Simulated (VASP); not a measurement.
# As5S (P-6m2) in VASP: a series of runs

The runs below take As5S through single point, relaxation of cell and atoms, with PBE.

All numbers are computed with VASP 6.6.1; they aren't measurements. Logs are shortened: lines on timing, memory, paths and dates and some standing lists are left out, and cuts for length are marked.

### 1 The cell of the first run

It takes space group P-6m2 (No. 187, hexagonal). The conventional cell has a = 3.105 Å, b = 3.105 Å, c = 15.384 Å, α = 90.00°, β = 90.00°, γ = 120.00°. Within 3.4 Å of As (site symmetry 3m) lie 3 S at 2.59 Å and 6 As at 3.11 Å. Within 3.7 Å of As (site symmetry 3m) lie 9 As at 2.78 to 3.11 Å. As (site symmetry -6m2) has 12 As at 2.78 to 3.11 Å within 3.7 Å. S (site symmetry -6m2) has 6 As at 2.59 Å and 6 S at 3.11 Å within 3.4 Å.

### 2 Single point, PBE

The input, INCAR:

```
SYSTEM = As5S
PREC = Accurate
ENCUT = 520
EDIFF = 1E-6
ISMEAR = 0
SIGMA = 0.1
LREAL = .False.
LASPH = .True.
NELM = 100
ALGO = Normal
ISIF = 2
LWAVE = .False.
LCHARG = .False.
GGA = PE
NBANDS = 24
```

The input, KPOINTS:

```
regular mesh
0
Gamma
  6 6 1
  0 0 0
```

The input, POSCAR:

```
As5S
1.0
    3.1050916467      0.0000000000      0.0000000000
   -1.5525458234      2.6890882471      0.0000000000
    0.0000000000      0.0000000000     15.3842221777
As S
5 1
Direct
    0.6666666667      0.3333333333      0.8781382250
    0.0000000000      0.0000000000      0.6381249984
    0.6666666667      0.3333333333      0.5000000000
    0.0000000000      0.0000000000      0.3618750016
    0.6666666667      0.3333333333      0.1218617750
    0.0000000000      0.0000000000      0.0000000000
```

Potentials or basis: VASP PAW PBE potentials, release 64 (As, S).

The run is started by

```console
$ cat potpaw_PBE.64/As/POTCAR potpaw_PBE.64/S/POTCAR > POTCAR
$ mpirun -np 1 vasp_std > vasp.out
```

OUTCAR:

```text
SYSTEM = As5S
   PREC = Accurate
   ENCUT = 520
   EDIFF = 1E-6
   ISMEAR = 0
   LREAL = .False.
   LASPH = .True.
   NELM = 100
   ISIF = 2
   GGA = PE

 ion  position               nearest neighbor table
   1  0.667  0.333  0.878-   6 2.59   6 2.59   6 2.59
   2  0.000  0.000  0.638-   3 2.78   3 2.78   3 2.78
   3  0.667  0.333  0.500-   2 2.78   4 2.78   2 2.78   4 2.78   2 2.78   4 2.78
   4  0.000  0.000  0.362-   3 2.78   3 2.78   3 2.78
   5  0.667  0.333  0.122-   6 2.59   6 2.59   6 2.59
   6  0.000  0.000  0.000-   1 2.59   5 2.59   1 2.59   5 2.59   1 2.59   5 2.59

  LATTYP: Found a hexagonal cell.
 ALAT       =     3.1050916467
 C/A-ratio  =     4.9545146901

  Lattice vectors:

 A1 = (   3.1050916467,   0.0000000000,   0.0000000000)
 A2 = (  -1.5525458234,   2.6890882471,   0.0000000000)
 A3 = (   0.0000000000,   0.0000000000,  15.3842221777)

Analysis of symmetry for initial positions (statically):
=====================================================================
 Subroutine PRICEL returns:
 Original cell was already a primitive cell.

 Routine SETGRP: Setting up the symmetry group for a
 hexagonal supercell.

 Subroutine GETGRP returns: Found 12 space group operations
 (whereof 12 operations were pure point group operations)
 out of a pool of 24 trial point group operations.

The static configuration has the point symmetry D_3h.

Analysis of symmetry for dynamics (positions and initial velocities):
=====================================================================
 Subroutine PRICEL returns:
 Original cell was already a primitive cell.

 Routine SETGRP: Setting up the symmetry group for a
 hexagonal supercell.

 Subroutine GETGRP returns: Found 12 space group operations
 (whereof 12 operations were pure point group operations)
 out of a pool of 24 trial point group operations.

The dynamic configuration has the point symmetry D_3h.

 Subroutine INISYM returns: Found 12 space group operations
 (whereof 12 operations are pure point group operations),
 and found     1 'primitive' translations

----------------------------------------------------------------------------------------

                                     Primitive cell

  volume of cell :     128.4562

  direct lattice vectors                    reciprocal lattice vectors
     3.105091647  0.000000000  0.000000000     0.322051686  0.185936628  0.000000000
    -1.552545823  2.689088247  0.000000000     0.000000000  0.371873255  0.000000000
     0.000000000  0.000000000 15.384222178     0.000000000  0.000000000  0.065001661

  length of vectors
     3.105091647  3.105091647 15.384222178     0.371873255  0.371873255  0.065001661

  position of ions in fractional coordinates (direct lattice)
     0.666666667  0.333333333  0.878138225
     0.000000000  0.000000000  0.638124998
     0.666666667  0.333333333  0.500000000
     0.000000000  0.000000000  0.361875002
     0.666666667  0.333333333  0.121861775
     0.000000000  0.000000000  0.000000000

  ion indices of the primitive-cell ions
   primitive index   ion index
                 1           1
                 2           2
                 3           3
                 4           4
                 5           5
                 6           6

----------------------------------------------------------------------------------------

 KPOINTS: regular mesh

Automatic generation of k-mesh.
 Grid dimensions read from file:
 generate k-points for:    6    6    1

 Generating k-lattice:

  Cartesian coordinates                     Fractional coordinates (reciprocal lattice)
     0.053675281  0.030989438  0.000000000     0.166666667 -0.000000000  0.000000000
     0.000000000  0.061978876  0.000000000     0.000000000  0.166666667  0.000000000
     0.000000000  0.000000000  0.065001661     0.000000000  0.000000000  1.000000000

  Length of vectors
     0.061978876  0.061978876  0.065001661

  Shift w.r.t. Gamma in fractional coordinates (k-lattice)
     0.000000000  0.000000000  0.000000000

 Subroutine IBZKPT returns following result:
 ===========================================

 Found      7 irreducible k-points:

 Following reciprocal coordinates:
            Coordinates               Weight
  0.000000  0.000000  0.000000      1.000000
  0.166667  0.000000  0.000000      6.000000
  0.333333  0.000000  0.000000      6.000000
  0.500000  0.000000  0.000000      3.000000
  0.166667  0.166667  0.000000      6.000000
  0.333333  0.166667  0.000000     12.000000
  0.333333  0.333333  0.000000      2.000000
   k-points           NKPTS =      7   k-points in BZ     NKDIM =      7   number of bands    NBANDS=     24
   number of dos      NEDOS =    301   number of ions     NIONS =      6
   total plane-waves  NPLWV =  69120
   dimension x,y,z NGX =    24 NGY =   24 NGZ =  120
   dimension x,y,z NGXF=    48 NGYF=   48 NGZF=  240
   ions per type =               5   1
   NGX,Y,Z   is equivalent  to a cutoff of  12.85, 12.85, 12.97 a.u.
   NGXF,Y,Z  is equivalent  to a cutoff of  25.70, 25.70, 25.94 a.u.
 SYSTEM =  As5S
   PREC   = accura    normal or accurate (medium, high low for compatibility)
   ISTART =      0    job   : 0-new  1-cont  2-samecut
   ICHARG =      2    charge: 1-file 2-atom 10-const
   ISPIN  =      1    spin polarized calculation?
   LNONCOLLINEAR =      F non collinear calculations
   LSORBIT =      F    spin-orbit coupling
   LASPH  =      T    aspherical Exc in radial PAW
   ENCUT  =  520.0 eV  38.22 Ry    6.18 a.u.   5.77  5.77 28.60*2*pi/ulx,y,z
   NELM   =    100;   NELMIN=  2; NELMDL= -5     # of ELM steps
   EDIFF  = 0.1E-05   stopping-criterion for ELM
   LREAL  =      F    real-space projection
   EDIFFG = 0.1E-04   stopping-criterion for IOM
   NSW    =      0    number of steps for IOM
   IBRION =     -1    ionic relax: 0-MD 1-quasi-New 2-CG
   NFREE  =      0    steps in history (QN), initial steepest desc. (CG)
   ISIF   =      2    stress and relaxation
   ISYM   =      2    0-nonsym 1-usesym 2-fastsym
   POTIM  = 0.5000    time-step for ionic-motion
   TEBEG  =    0.0;   TEEND  =   0.0 temperature during run
   PSTRESS=    0.0 pullay stress
   NELECT =      31.0000    total number of electrons
   NUPDOWN=      -1.0000    fix difference up-down
   EMIN   =  10.00;   EMAX   =-10.00  energy-range for DOS
   EFERMI =   0.00;   METHOD = LEGACY
   ISMEAR =     0;   SIGMA  =   0.10  broadening in eV -4-tet -1-fermi 0-gaus
   EFERMI_NEDOS =   21; number of points for ismear=-14 and -15
   IALGO  =     38    algorithm
   IMIX   =      4    mixing-type and parameters
     AMIX     =   0.40;   BMIX     =  1.00
     AMIX_MAG =   1.60;   BMIX_MAG =  1.00
  volume/ion in A,a.u.               =      21.41       144.48
  Fermi-wavevector in a.u.,A,eV,Ry     =   1.019241  1.926087 14.134454  1.038853
  Thomas-Fermi vector in A             =   2.152744
   LORBIT       =      0    0 simple, 1 ext, 2 COOP (PROOUT), +10 PAW based schemes
   GGA     = PE    functional components
   LHFCALC =     F    Hartree Fock is set to
   AEXX    =    0.0000 exact exchange contribution
   IVDW    =     0    specifies the selected vdW correction
   LEPSILON=     F    determine dielectric tensor
   LRPA    =     F    only Hartree local field effects (RPA)
 non-spin polarized calculation
 Gauss-broadening in eV      SIGMA  =   0.10
  energy-cutoff  :      520.00
  volume of cell :      128.46
 maximum number of plane-waves:      3480
 NGX is ok and might be reduce to    24
   NGX = 11   NGY = 11   NGZ = 57

 number of electron      30.9999999 magnetization

 Free energy of the ion-electron system (eV)
  ---------------------------------------------------
  ext. energy  EPLUGINS =         0.00000000
  ---------------------------------------------------
  free energy    TOTEN  =       -24.43741734 eV

  energy without entropy =      -24.42122379  energy(sigma->0) =      -24.42932057

 E-fermi :   5.1764     XC(G=0):  -9.9082

 val. band max:        5.0749478231   @ k =   0.3333   0.3333   0.0000
 cond. band min:       5.1891678103   @ k =   0.1667   0.0000   0.0000
 fundamental gap:      0.1142199872
 Fermi energy:         5.1763500821

 k-point     1 :       0.0000    0.0000    0.0000
  band No.  band energies     occupation
      1     -11.7138      2.00000
      2      -9.7129      2.00000
      3      -8.4599      2.00000
      4      -7.6403      2.00000
      5      -5.4920      2.00000
      6      -4.8319      2.00000
[... 16 lines left out ...]
     23      10.2624      0.00000
     24      10.3192      0.00000

 k-point     2 :       0.1667    0.0000    0.0000
  band No.  band energies     occupation
      1     -11.2425      2.00000
      2      -9.1824      2.00000
      3      -7.9509      2.00000
      4      -7.1305      2.00000
      5      -5.1483      2.00000
      6      -4.4169      2.00000
[... 16 lines left out ...]
     23      10.1370      0.00000
     24      10.3024      0.00000

 k-point     3 :       0.3333    0.0000    0.0000
  band No.  band energies     occupation
      1      -9.9376      2.00000
      2      -7.6500      2.00000
      3      -6.5115      2.00000
      4      -5.7054      2.00000
      5      -4.7972      2.00000
      6      -3.5688      2.00000
[... 16 lines left out ...]
     23       8.6440      0.00000
     24       9.5917      0.00000

 k-point     4 :       0.5000    0.0000    0.0000
  band No.  band energies     occupation
      1      -8.7622      2.00000
      2      -5.9533      2.00000
      3      -5.6446      2.00000
      4      -5.1308      2.00000
      5      -4.4080      2.00000
      6      -4.2145      2.00000
[... 16 lines left out ...]
     23       8.2719      0.00000
     24       9.2180      0.00000

 k-point     5 :       0.1667    0.1667    0.0000
  band No.  band energies     occupation
      1     -10.3454      2.00000
      2      -8.1455      2.00000
      3      -6.9683      2.00000
      4      -6.1537      2.00000
      5      -4.7300      2.00000
      6      -3.7331      2.00000
[... 16 lines left out ...]
     23       8.7271      0.00000
     24       9.7340      0.00000

 k-point     6 :       0.3333    0.1667    0.0000
  band No.  band energies     occupation
      1      -8.8955      2.00000
      2      -6.2690      2.00000
      3      -5.3140      2.00000
      4      -5.2026      2.00000
      5      -4.5634      2.00000
      6      -3.6210      2.00000
[... 16 lines left out ...]
     23       8.2407      0.00000
     24       8.6797      0.00000

 k-point     7 :       0.3333    0.3333    0.0000
  band No.  band energies     occupation
      1      -8.1512      2.00000
      2      -5.4876      2.00000
      3      -4.7628      2.00000
      4      -4.4212      2.00000
      5      -4.3332      2.00000
      6      -3.7778      2.00000
[... 16 lines left out ...]
     23       8.8171      0.00000
     24       8.8658      0.00000

------------------------ aborting loop because EDIFF is reached ----------------------------------------

  FORCE on cell =-STRESS in cart. coord.  units (eV):
  Direction    XX          YY          ZZ          XY          YZ          ZX
  --------------------------------------------------------------------------------------
  -------------------------------------------------------------------------------------
  Total       -0.0374416     -0.0374416      0.2355180      0.0000000      0.0000000      0.0000000
  in kB       -0.4669921     -0.4669921      2.9375120      0.0000000      0.0000000      0.0000000
  external PRESSURE =       0.6678426 kB  Pullay stress =       0.0000000 kB

 VOLUME and BASIS-vectors are now :
 -----------------------------------------------------------------------------
  energy-cutoff  :      520.00
  volume of cell :      128.46
      direct lattice vectors                 reciprocal lattice vectors
     3.105091647  0.000000000  0.000000000     0.322051686  0.185936628  0.000000000
    -1.552545823  2.689088247  0.000000000     0.000000000  0.371873255  0.000000000
     0.000000000  0.000000000 15.384222178     0.000000000  0.000000000  0.065001661

 POSITION                                       TOTAL-FORCE (eV/Angst)
 -----------------------------------------------------------------------------------
      1.55255      0.89636     13.50947        -0.000000      0.000000     -0.022041
      0.00000      0.00000      9.81706         0.000000     -0.000000      0.035290
      1.55255      0.89636      7.69211        -0.000000     -0.000000      0.000000
      0.00000      0.00000      5.56717         0.000000     -0.000000     -0.035290
      1.55255      0.89636      1.87475        -0.000000      0.000000      0.022041
      0.00000      0.00000      0.00000         0.000000     -0.000000      0.000000
 -----------------------------------------------------------------------------------
    total drift:                               -0.000000      0.000000      0.000000

  FREE ENERGIE OF THE ION-ELECTRON SYSTEM (eV)
  ---------------------------------------------------
  free  energy   TOTEN  =       -24.4374173447 eV

  energy  without entropy=      -24.4212237895  energy(sigma->0) =      -24.42932057
```

It took 15 s on 1 thread of Intel Xeon 6975P-C (Granite Rapids), shared host; peak memory 0.23 GiB.

What came out:

```yaml
Free_energy: -24.4374 eV
Pressure: 0.1 GPa
Largest_force: 0.035 eV/Å
```

Forces on the atoms (eV/Å):
```
As   0.000  0.000 -0.022
As   0.000  0.000  0.035
As   0.000  0.000  0.000
As   0.000  0.000 -0.035
As   0.000  0.000  0.022
S    0.000  0.000  0.000
```

Caveat: the k points lie up to 0.41 Å⁻¹ apart; this functional lacks dispersion, which binds the layers, so the pressure and a relaxed spacing across them are unreliable.

### 3 Single point, PBE

This run uses another cell than the first one, of 31.77 Å³/atom, 1.484 times its volume.

The input, INCAR:

```
PREC = Accurate
ENCUT = 520
EDIFF = 1E-7
ISMEAR = 0
SIGMA = 0.1
LREAL = F
LASPH = T
NELM = 100
ALGO = Normal
ISIF = 2
LWAVE = F
LCHARG = F
GGA = PE
NBANDS = 24
```

The input, KPOINTS:

```
Automatic mesh
0
Gamma
  6 6 1
```

The input, POSCAR:

```
As5S
1.0
    3.5934648200      0.0000000000      0.0000000000
   -1.7967324100      3.1120318200      0.0000000000
    0.0000000000      0.0000000000     17.0444010300
As S
5 1
Direct
    0.6666666700      0.3333333300      0.8533704300
    0.0000000000      0.0000000000      0.6760535800
    0.6666666700      0.3333333300      0.5000000000
    0.0000000000      0.0000000000      0.3239464200
    0.6666666700      0.3333333300      0.1466295700
    0.0000000000      0.0000000000      0.0000000000
```

Potentials or basis: VASP PAW PBE potentials, release 64 (As, S).

The run is started by

```console
$ cat potpaw_PBE.64/As/POTCAR potpaw_PBE.64/S/POTCAR > POTCAR
$ mpirun -np 1 vasp_std > vasp.out
```

Run time: 36 s. Hardware: 1 thread of Intel Xeon 6975P-C (Granite Rapids), shared host; peak memory 0.29 GiB.

The run converged. Its results:

```
Free energy   : -18.8887 eV
Pressure      : -13.2 GPa
Largest force : 0.738 eV/Å
```

Forces in eV/Å, atoms in the order of the input:
```
As   0.000  0.000  0.738
As   0.000  0.000 -0.160
As   0.000  0.000  0.000
As   0.000  0.000  0.160
As   0.000  0.000 -0.738
S    0.000  0.000  0.000
```

Stress tensor (GPa, compression positive):
```
-13.08   0.00   0.00
  0.00 -13.08   0.00
  0.00   0.00 -13.44
```

Levels at points of the mesh, in eV from the Fermi level:
```
           k point  band 12  band 13  band 14  band 15  band 16  band 17  band 18  band 19  band 20  band 21
(0.00, 0.00, 0.00)     0.56     0.64     1.97     1.97     2.04     2.04     2.25     2.25     2.38     2.38
(0.50, 0.00, 0.00)    -1.88    -1.27    -0.63    -0.12     0.18     0.41     0.54     0.66     1.04     1.28
```

Caveat: the k points lie up to 0.37 Å⁻¹ apart; this functional lacks dispersion, which binds the layers, so the pressure and a relaxed spacing across them are unreliable.

### 4 Relaxation of cell and atoms, PBE

This run uses another cell than the first one, of 31.77 Å³/atom, 1.484 times its volume.

The input, INCAR:

```
  PREC = Accurate
  ENCUT = 600
  EDIFF = 1E-6
  ISMEAR = 0
  SIGMA = 0.1
  LREAL = F
  LASPH = T
  NELM = 100
  ALGO = Normal
  ISIF = 3
  LWAVE = F
  LCHARG = F
  GGA = PE
  IBRION = 2
  NSW = 90
  EDIFFG = -0.04
```

KPOINTS is that of step 3.

POSCAR is that of step 3.

The run is started by

```console
$ cat potpaw_PBE.64/As/POTCAR potpaw_PBE.64/S/POTCAR > POTCAR
$ mpirun -np 1 vasp_std > vasp.out
```

Run time: 9.6 min. Hardware: 1 thread of Intel Xeon 6975P-C (Granite Rapids), shared host; peak memory 0.39 GiB.

The run converged. Its results:

```
Free energy                            : -24.3799 eV
Relaxed volume                         : 20.88 Å³/atom
Relaxed cell                           : a = 3.050 Å, b = 3.050 Å, c = 15.548 Å, α = 90.00°, β = 90.00°, γ = 120.00°
Space group after relaxing (to 0.05 Å) : P-6m2 (No. 187)
Energy gained by relaxing              : 917.7 meV/atom
Ionic steps                            : 31
Pressure after relaxing                : 0.0 GPa
Largest force after relaxing           : 0.017 eV/Å
```

Forces on the atoms (eV/Å):
```
As   0.000  0.000 -0.012
As   0.000  0.000  0.017
As   0.000  0.000  0.000
As   0.000  0.000 -0.017
As   0.000  0.000  0.012
S    0.000  0.000  0.000
```

Stress tensor (GPa, compression positive):
```
 0.12  0.00  0.00
 0.00  0.12  0.00
 0.00  0.00 -0.24
```

Step by step:
```csv
step,energy change (eV),largest force (eV/Å),pressure (GPa),volume (Å³)
1,0.0000,0.7415,-13.15,190.61
2,-4.9103,0.4005,-7.46,127.36
3,-5.2742,0.1682,-1.06,114.80
4,-5.2796,0.1256,0.21,112.98
5,-5.2819,0.1636,0.25,113.03
6,-5.2910,0.2862,0.35,113.20
7,-5.3182,0.3054,0.56,113.54
8,-5.3287,0.2458,1.19,114.19
9,-5.3293,0.2518,1.19,114.23
10,-5.3311,0.2700,1.16,114.34
11,-5.3355,0.3049,1.10,114.56
12,-5.3470,0.3427,0.98,115.02
13,-5.3689,0.3264,0.92,115.92
14,-5.3708,0.4719,1.28,117.75
15,-5.3775,0.3143,1.08,116.85
16,-5.3819,0.3128,0.81,117.19
17,-5.3910,0.3090,0.05,118.23
18,-5.3912,0.3002,-1.34,120.32
19,-5.3940,0.3048,-0.70,119.30
20,-5.3991,0.2831,-0.61,119.18
21,-5.4113,0.2129,-0.34,118.82
22,-5.4210,0.0851,0.27,118.10
23,-5.4293,0.1459,0.22,118.28
24,-5.4341,0.2598,0.17,118.50
25,-5.4416,0.2700,0.15,118.92
26,-5.4656,0.2505,0.11,120.16
27,-5.4964,0.1512,0.36,122.67
28,-5.5000,0.0742,0.57,123.74
29,-5.5053,0.0682,0.20,125.26
30,-5.5054,0.0513,0.24,125.05
31,-5.5061,0.0170,0.00,125.30
```

Final structure:
```
CELL_PARAMETERS angstrom
3.05047 0.00000 0.00000
-1.52524 2.64179 0.00000
0.00000 0.00000 15.54805
ATOMIC_POSITIONS crystal
As 0.66667 0.33333 0.87903
As 0.00000 0.00000 0.64686
As 0.66667 0.33333 0.50000
As 0.00000 0.00000 0.35314
As 0.66667 0.33333 0.12097
S 0.00000 0.00000 0.00000
```

Levels at points of the mesh, in eV from the Fermi level:
| k point | band 13 | band 14 | band 15 | band 16 | band 17 | band 18 |
| --- | --- | --- | --- | --- | --- | --- |
| (0.00, 0.00, 0.00) | 2.26 | 3.48 | 3.48 | 3.86 | 3.86 | 4.00 |
| (0.50, 0.00, 0.00) | -2.85 | -1.93 | -0.90 | 0.32 | 0.33 | 1.04 |

Caveat: the k points lie up to 0.40 Å⁻¹ apart in the final cell; the volume moved by over 15 % at a fixed basis, so the end points are rough; the bands computed are all filled at some k points, so no gap is given; this functional lacks dispersion, which binds the layers, so the pressure and a relaxed spacing across them are unreliable.

[end of part 1 of 2]

A closer look at the VASP input:

There is a warning in the output of one of the VASP runs behind these results (As5S, PBE, 6×6×1 mesh):

```
Your highest band is occupied at some k-points! Unless you are
performing a calculation for an insulator or semiconductor, without
unoccupied bands, you have included TOO FEW BANDS!! Please increase
the parameter NBANDS in file INCAR to ensure that the highest band
is unoccupied at all k-points. It is always recommended to include
a few unoccupied bands to accelerate the convergence of
molecular-dynamics runs (even for insulators or semiconductors),
since the presence of unoccupied bands improves wavefunction
prediction and helps to suppress 'band-crossings'.
```

With 19 bands the highest one wasn't always empty. A run without an empty band can't tell whether further states should be occupied, and if they should, its results are off.

The run was repeated with this line in the INCAR, all else as before:

```
NBANDS = 27
```

The warning no longer appears.

|  | first run | second run |
| --- | --- | --- |
| energy per atom, σ → 0 (eV) | -4.0624 | -4.0672 |
| relaxed volume per atom (Å³) | 20.88 | 20.79 |
| relaxed length of the first cell vector (Å) | 3.050 | 3.070 |
| relaxed length of the third cell vector (Å) | 15.548 | 15.284 |

With the change the energy per atom falls by 0.0048 eV. As far as this setting goes, the second run's values are the better ones. But the second run ends far from its input cell, whose plane waves it kept, so it should be relaxed again from there. The other settings and the input cell are as before, and weren't tested.

Both runs used VASP 6.6.1, the later one in a build with local bug fixes that don't change this comparison. The second took 11 min on one core of an Intel Xeon 6975P-C, on a shared host.
